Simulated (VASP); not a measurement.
Wanted: the native input for a VASP 6.6.1 run.

```yaml
Task: single point
Functional: PBE
Potentials_or_basis: VASP PAW PBE potentials, release 64 (Ga_d, Sn_d, Se)
Cutoff: 520 eV
k_mesh: 4 × 4 × 4
Occupations: gaussian, width 0.15 eV
Spin: no spin polarisation
Further_INCAR_settings: PREC = Normal; LREAL = Auto; ALGO = Fast; EDIFF = 1e-05
```

The structure of Ga2SnSe lies in POSCAR:

```
Ga2SnSe
1.0
   -3.0350600000      3.0350600000      6.1319600000
    3.0350600000     -3.0350600000      6.1319600000
    3.0350600000      3.0350600000     -6.1319600000
Ga Sn Se
4 2 2
Direct
    0.1297970000      0.1250000000      0.5047970000
    0.6202030000      0.6250000000      0.4952030000
    0.8750000000      0.3797970000      0.0047970000
    0.3750000000      0.8702030000      0.9952030000
    0.0000000000      0.0000000000      0.0000000000
    0.7500000000      0.2500000000      0.5000000000
    0.5000000000      0.5000000000      0.0000000000
    0.2500000000      0.7500000000      0.5000000000
```

The cell was built by a generator and needn't be a form met in nature.

The input as run:

INCAR

```
SYSTEM = Ga2SnSe
PREC = Normal
ENCUT = 520
EDIFF = 1E-5
ISMEAR = 0
SIGMA = 0.15
LREAL = Auto
LASPH = .True.
NELM = 80
ALGO = Fast
ISIF = 2
LWAVE = .False.
LCHARG = .False.
GGA = PE
KPAR = 4
```

KPOINTS

```
regular mesh
0
Gamma
  4 4 4
  0 0 0
```

Potentials or basis: VASP PAW PBE potentials, release 64 (Ga_d, Sn_d, Se).

Run with:

```bash
$ cat potpaw_PBE.64/Ga_d/POTCAR potpaw_PBE.64/Sn_d/POTCAR potpaw_PBE.64/Se/POTCAR > POTCAR
$ mpirun -np 4 vasp_std > vasp.out
```

It gave:

The pressure is 0.0 GPa and the band gap on the k mesh is 0.16 eV, indirect (least direct gap 0.21 eV).

Caveat: spin-orbit coupling is left out, which moves the levels of the heavy elements.

Run time: 46 s on 4 MPI ranks on Intel(R) Xeon(R) Platinum 8488C (Sapphire Rapids) (shared host), peak memory 0.31 GiB a rank.

Follow-up:

The output of the VASP run above holds a warning:

```
You have a (more or less) 'small supercell' and for smaller cells
it is recommended to use the reciprocal-space projection scheme!
The real-space optimization is not efficient for small cells and it
is also less accurate ...
Therefore, set LREAL=.FALSE. in the INCAR file.
```

LREAL = Auto evaluates the projectors on a real-space grid. That approximation is meant to save time in large cells, and LREAL = .FALSE. avoids its error.

The run was repeated with this line in the INCAR, all else as before:

```
LREAL = .FALSE.
```

The warning no longer appears.

|  | first run | second run |
| --- | --- | --- |
| pressure (GPa) | 0.02 | 0.03 |
| gap on the k mesh (eV) | 0.16 | 0.16 |

Here the changes are small in absolute terms, which could only be known by checking.

Both runs used VASP 6.6.1, the later one in a build with local bug fixes. The second took 90 s on one core of an Intel Xeon 6975P-C, on a shared host.
